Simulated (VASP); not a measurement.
# TePb2S (R-3m) in VASP: further runs

One crystal, TePb2S, is run at these levels: PBEsol; tasks: G0W0 quasiparticle levels, equation of state.

Everything below comes from runs of VASP 6.6.1. Logs are shortened: lines on timing, memory, paths and dates and some standing lists are left out, and cuts for length are marked.

### Step 1. Starting point

Symmetry: R-3m, No. 166, trigonal system. Conventional cell: a = 4.444 Å, b = 4.444 Å, c = 21.780 Å, α = 90.00°, β = 90.00°, γ = 120.00°. Pb (site symmetry 3m) has 3 S at 3.04 Å and 3 Te at 3.25 Å as nearest neighbours. Te (site symmetry -3m) has 6 Pb at 3.25 Å as nearest neighbours. S (site symmetry -3m) has 6 Pb at 3.04 Å as nearest neighbours.

The cell comes from a database or a generator and needn't be the stable form of this composition.

### Step 2. G0W0 quasiparticle levels, PBEsol

POSCAR

```
TePb2S
1.0
    2.2219760738      1.2828584843      7.2598916063
   -2.2219760738      1.2828584843      7.2598916063
    0.0000000000     -2.5657169687      7.2598916063
Pb Te S
2 1 1
Direct
    0.2582880000      0.2582880000      0.2582880000
    0.7417120000      0.7417120000      0.7417120000
    0.5000000000      0.5000000000      0.5000000000
    0.0000000000      0.0000000000      0.0000000000
```

INCAR.step1

```
SYSTEM = TePb2S
PREC     = Accurate       ! precision mode
ENCUT    = 500            ! plane-wave cutoff, eV
EDIFF    = 1E-8           ! SCF threshold, eV
ISMEAR   = 0              ! smearing method
SIGMA    = 0.01           ! smearing width, eV
LREAL    = .False.        ! projectors in reciprocal space
LASPH    = .True.         ! aspherical terms in the spheres
NELM     = 80             ! most SCF steps
ALGO     = Fast           ! electronic algorithm
LWAVE    = .True.         ! write WAVECAR
LCHARG   = .False.        ! write CHGCAR
GGA      = PS             ! functional
KPAR     = 4
```

INCAR.step2

```
SYSTEM = TePb2S
PREC     = Accurate       ! precision mode
ENCUT    = 500            ! plane-wave cutoff, eV
EDIFF    = 1E-8           ! SCF threshold, eV
ISMEAR   = 0              ! smearing method
SIGMA    = 0.01           ! smearing width, eV
LREAL    = .False.        ! projectors in reciprocal space
LASPH    = .True.         ! aspherical terms in the spheres
NELM     = 1              ! most SCF steps
ALGO     = Exact          ! electronic algorithm
LWAVE    = .True.         ! write WAVECAR
LCHARG   = .False.        ! write CHGCAR
GGA      = PS             ! functional
NBANDS   = 392            ! bands
LOPTICS  = .True.         ! frequency-dependent dielectric function
ISTART   = 1            
KPAR     = 4
```

INCAR.step3

```
SYSTEM = TePb2S
PREC     = Accurate       ! precision mode
ENCUT    = 500            ! plane-wave cutoff, eV
EDIFF    = 1E-8           ! SCF threshold, eV
ISMEAR   = 0              ! smearing method
SIGMA    = 0.01           ! smearing width, eV
LREAL    = .False.        ! projectors in reciprocal space
LASPH    = .True.         ! aspherical terms in the spheres
ALGO     = EVGW0          ! electronic algorithm
LWAVE    = .False.        ! write WAVECAR
LCHARG   = .False.        ! write CHGCAR
GGA      = PS             ! functional
NELMGW   = 1            
NBANDS   = 392            ! bands
ENCUTGW  = 120            ! cutoff of the response function
NOMEGA   = 50             ! frequency points
PRECFOCK = Fast         
ISTART   = 1            
NBANDSGW = 30           
KPAR     = 4
```

KPOINTS

```
regular mesh
0
Gamma
  4 4 4
  0 0 0
```

Potentials or basis: VASP PAW PBE potentials, release 64 (Pb_d_GW, Te_GW, S_GW).

On the command line:

```bash
$ cat potpaw_PBE.64/Pb_d_GW/POTCAR potpaw_PBE.64/Te_GW/POTCAR potpaw_PBE.64/S_GW/POTCAR > POTCAR
$ cp INCAR.step1 INCAR
$ mpirun -np 4 vasp_std > vasp.out
$ cp INCAR.step2 INCAR
$ mpirun -np 4 vasp_std > vasp.out
$ cp INCAR.step3 INCAR
$ mpirun -np 4 vasp_std > vasp.out
```

OUTCAR:

```text
SYSTEM = TePb2S
   PREC = Accurate
   ENCUT = 500
   EDIFF = 1E-8
   ISMEAR = 0
   LREAL = .False.
   LASPH = .True.
   GGA = PS
   NELMGW = 1
   ENCUTGW = 120
   PRECFOCK = Fast
   ISTART = 1

 ion  position               nearest neighbor table
   1  0.258  0.258  0.258-   3 3.25   3 3.25   3 3.25
   2  0.742  0.742  0.742-   3 3.25   3 3.25   3 3.25
   3  0.500  0.500  0.500-   1 3.25   1 3.25   2 3.25   2 3.25   1 3.25   2 3.25
   4  0.000  0.000  0.000-

  LATTYP: Found a trigonal (rhomboedric) cell.
 ALAT       =     7.6999304996
 COS(alpha) =     0.8334536414

  Lattice vectors:

 A1 = (   2.2219760738,   1.2828584843,   7.2598916063)
 A2 = (  -2.2219760738,   1.2828584843,   7.2598916063)
 A3 = (   0.0000000000,  -2.5657169687,   7.2598916063)

Analysis of symmetry for initial positions (statically):
=====================================================================
 Subroutine PRICEL returns:
 Original cell was already a primitive cell.

 Routine SETGRP: Setting up the symmetry group for a
 trigonal (rhombohedral) supercell.

 Subroutine GETGRP returns: Found 12 space group operations
 (whereof 12 operations were pure point group operations)
 out of a pool of 12 trial point group operations.

The static configuration has the point symmetry D_3d.

Analysis of symmetry for dynamics (positions and initial velocities):
=====================================================================
 Subroutine PRICEL returns:
 Original cell was already a primitive cell.

 Routine SETGRP: Setting up the symmetry group for a
 trigonal (rhombohedral) supercell.

 Subroutine GETGRP returns: Found 12 space group operations
 (whereof 12 operations were pure point group operations)
 out of a pool of 12 trial point group operations.

The dynamic configuration has the point symmetry D_3d.

 Subroutine INISYM returns: Found 12 space group operations
 (whereof 12 operations are pure point group operations),
 and found     1 'primitive' translations

----------------------------------------------------------------------------------------

                                     Primitive cell

  volume of cell :     124.1651

  direct lattice vectors                    reciprocal lattice vectors
     2.221976074  1.282858484  7.259891606     0.225024925  0.129918201  0.045914368
    -2.221976074  1.282858484  7.259891606    -0.225024925  0.129918201  0.045914368
[... 48 lines left out ...]
  0.500000  0.000000  0.000000      3.000000
  0.250000  0.250000  0.000000      6.000000
  0.500000  0.250000 -0.000000     12.000000
 -0.250000  0.250000  0.000000      6.000000
  0.500000  0.500000  0.000000      3.000000
  0.250000  0.250000  0.250000      2.000000
  0.500000  0.250000  0.250000      6.000000
 -0.250000  0.250000  0.250000      6.000000
  0.500000  0.500000  0.250000      6.000000
 -0.250000  0.500000  0.250000      6.000000
  0.500000  0.500000  0.500000      1.000000
   k-points           NKPTS =     13   k-points in BZ     NKDIM =     64   number of bands    NBANDS=    392
   number of dos      NEDOS =    301   number of ions     NIONS =      4
   total plane-waves  NPLWV = 175616
   dimension x,y,z NGX =    56 NGY =   56 NGZ =   56
   dimension x,y,z NGXF=   112 NGYF=  112 NGZF=  112
   ions per type =               2   1   1
   NGX,Y,Z   is equivalent  to a cutoff of  12.09, 12.09, 12.09 a.u.
   NGXF,Y,Z  is equivalent  to a cutoff of  24.18, 24.18, 24.18 a.u.
 SYSTEM =  TePb2S
   PREC   = accura    normal or accurate (medium, high low for compatibility)
   ISTART =      1    job   : 0-new  1-cont  2-samecut
   ICHARG =      0    charge: 1-file 2-atom 10-const
   ISPIN  =      1    spin polarized calculation?
   LNONCOLLINEAR =      F non collinear calculations
   LSORBIT =      F    spin-orbit coupling
   LASPH  =      T    aspherical Exc in radial PAW
   ENCUT  =  500.0 eV  36.75 Ry    6.06 a.u.  14.04 14.04 14.04*2*pi/ulx,y,z
   NELM   =     60;   NELMIN=  2; NELMDL=  0     # of ELM steps
   EDIFF  = 0.1E-07   stopping-criterion for ELM
   LREAL  =      F    real-space projection
   EDIFFG = 0.1E-06   stopping-criterion for IOM
   NSW    =      0    number of steps for IOM
   IBRION =     -1    ionic relax: 0-MD 1-quasi-New 2-CG
   NFREE  =      0    steps in history (QN), initial steepest desc. (CG)
   ISIF   =      0    stress and relaxation
   ISYM   =      3    0-nonsym 1-usesym 2-fastsym
   POTIM  = 0.5000    time-step for ionic-motion
   TEBEG  =    0.0;   TEEND  =   0.0 temperature during run
   PSTRESS=    0.0 pullay stress
   NELECT =      44.0000    total number of electrons
   NUPDOWN=      -1.0000    fix difference up-down
   EMIN   =  10.00;   EMAX   =-10.00  energy-range for DOS
   EFERMI =   0.00;   METHOD = LEGACY
   ISMEAR =     0;   SIGMA  =   0.01  broadening in eV -4-tet -1-fermi 0-gaus
   EFERMI_NEDOS =   21; number of points for ismear=-14 and -15
   IALGO  =     38    algorithm
   IMIX   =      4    mixing-type and parameters
     AMIX     =   0.40;   BMIX     =  1.00
     AMIX_MAG =   1.60;   BMIX_MAG =  1.00
  volume/ion in A,a.u.               =      31.04       209.48
  Fermi-wavevector in a.u.,A,eV,Ry     =   1.158491  2.189230 18.260389  1.342101
  Thomas-Fermi vector in A             =   2.295092
   LORBIT       =      0    0 simple, 1 ext, 2 COOP (PROOUT), +10 PAW based schemes
   GGA     = PS    functional components
   LHFCALC =     T    Hartree Fock is set to
   PRECFOCK=fast      Normal, Fast or Accurate (Low or Medium for compatibility)
   ENCUT4O =  -1.0   cutoff for four orbital integrals eV
   NKREDX  =     1    reduce k-point grid by
   NKREDY  =     1    reduce k-point grid by
   NKREDZ  =     1    reduce k-point grid by
   AEXX    =    1.0000 exact exchange contribution
   HFSCREEN=    0.0000 screening length (either q_TF or 0.3 A-1)
   HFSCREENC=   0.0000 screening length for correlation (either q_TF or 0.3 A-1)
   ENCUTFOCK=  -1.0 apply spherical cutoff to Coloumb kernel
   IVDW    =     0    specifies the selected vdW correction
   LEPSILON=     F    determine dielectric tensor
   LRPA    =     F    only Hartree local field effects (RPA)
   LRPAFORCE           =     F    calculate RPA forces
   ENCUTGW             = 120.0    cutoff for response function in eV
   ENCUTGWSOFT         =  96.0    soft cutoff for Coulomb kernel in GW response function in eV
   ENCUTLF             =  -1.0    cutoff for local field effects
   NELMGW              =     1    number of iterations in solving QP/BSE equation
   NELMHF              =     1    number of iterations in the inner HF iteration
   NKREDLFX            =     1    NKREDLFY  =   1   NKREDLFZ  =   1
 non-spin polarized calculation
 Gauss-broadening in eV      SIGMA  =   0.01
  energy-cutoff  :      500.00
  volume of cell :      124.17
 maximum number of plane-waves:      3172
  NGX = 30; NGY = 30; NGZ = 30
   NGX = 29   NGY = 29   NGZ = 29
 maximum number of plane-waves:       392
 NGX is ok and might be reduce to    30

 QP shifts <psi_nk| G(iteration)W_0 |psi_nk>: iteration 1
 for sc-GW calculations column KS-energies equals QP-energies in previous step
 and V_xc(KS)=  KS-energies - (<T + V_ion + V_H > + <T+V_H+V_ion>^1  + <V_x>^1)

 k-point   1 :       0.0000    0.0000    0.0000
  band No.  KS-energies  QP-energies   sigma(KS)   V_xc(KS)     V^pw_x(r,r')   Z            occupation Imag(sigma)

      1    -136.0132    -162.8426     -29.0347       5.3795     -36.1529       0.7796       2.0000       1.4973
      2    -136.0132    -162.8426     -29.0347       5.3795     -36.1529       0.7796       2.0000       1.4973
      3     -13.2727     -21.9545     -20.8124      -9.9159     -25.2732       0.7967       2.0000       1.1456
      4     -13.2727     -21.9545     -20.8124      -9.9159     -25.2732       0.7967       2.0000       1.1456
      5     -13.2594     -21.9429     -20.8056      -9.8939     -25.2240       0.7958       2.0000       1.1142
      6     -13.2594     -21.9429     -20.8056      -9.8939     -25.2240       0.7958       2.0000       1.1142
[... 430 lines left out ...]
     29       9.1838       9.4998      -7.6043      -7.9831      -3.6757       0.8341       0.0000      -0.7731
     30      10.0471      10.5151      -7.3104      -7.8715      -3.2109       0.8340       0.0000      -0.8164
```

Run time: 39 min. Hardware: 4 MPI ranks of Intel Xeon Platinum 8488C (Sapphire Rapids), shared host; peak memory 3.1 GiB.

What came out:

```
Band gap on the k mesh, mean-field level : 0.56 eV, indirect (least direct gap 0.59 eV)
Quasiparticle gap                        : 1.54 eV
Least direct quasiparticle gap           : 1.57 eV
```

Caveat: screening cutoff and mesh are small and nothing is extrapolated, so the quasiparticle values aren't converged; spin-orbit coupling is left out, which as a rule narrows the gap of such compounds by several tenths of an eV. A k mesh can miss the band edges.

(Part 1 of 2 ends here.)

Follow-up:

The output of the VASP run above holds a warning:

```
Automatic setting of frequency mesh for GW failed. Frequency mesh
properly not suitable for determining QP energies. Consider
increasing number of kpoints.
```

The frequency grid, with NOMEGA = 50 and OMEGAMAX left to VASP, is too coarse for a Kohn–Sham gap of 0.56 eV. The warning speaks of k-points, but it appears when OMEGAMAX/NOMEGA is more than about half the Kohn–Sham gap, and a denser frequency grid ends it on the same k mesh.

So the calculation was run again with these lines in the INCAR, and nothing else changed:

```
NOMEGA = 128
OMEGAMAX = 30
```

The warning no longer appears. A third run, with NOMEGA = 224, tests whether that is enough.

|  | first run | second run | third run |
| --- | --- | --- | --- |
| quasiparticle gap (eV) | 1.54 | 0.97 | 0.95 |
| least direct quasiparticle gap (eV) | 1.57 | 0.98 | 0.97 |

The coarse grid made the gap 0.57 eV wider than the second run's. Refining further moves it by only 0.02 eV, so about 0.95 eV is the value to keep from these settings. The k mesh, the bands and the response cutoff are unchanged, so this says nothing about their convergence.

All runs used VASP 6.6.1, the later ones in a build with local bug fixes that don't change this comparison. The second took 155 min on one core of an Intel Xeon 6975P-C, on a shared host.
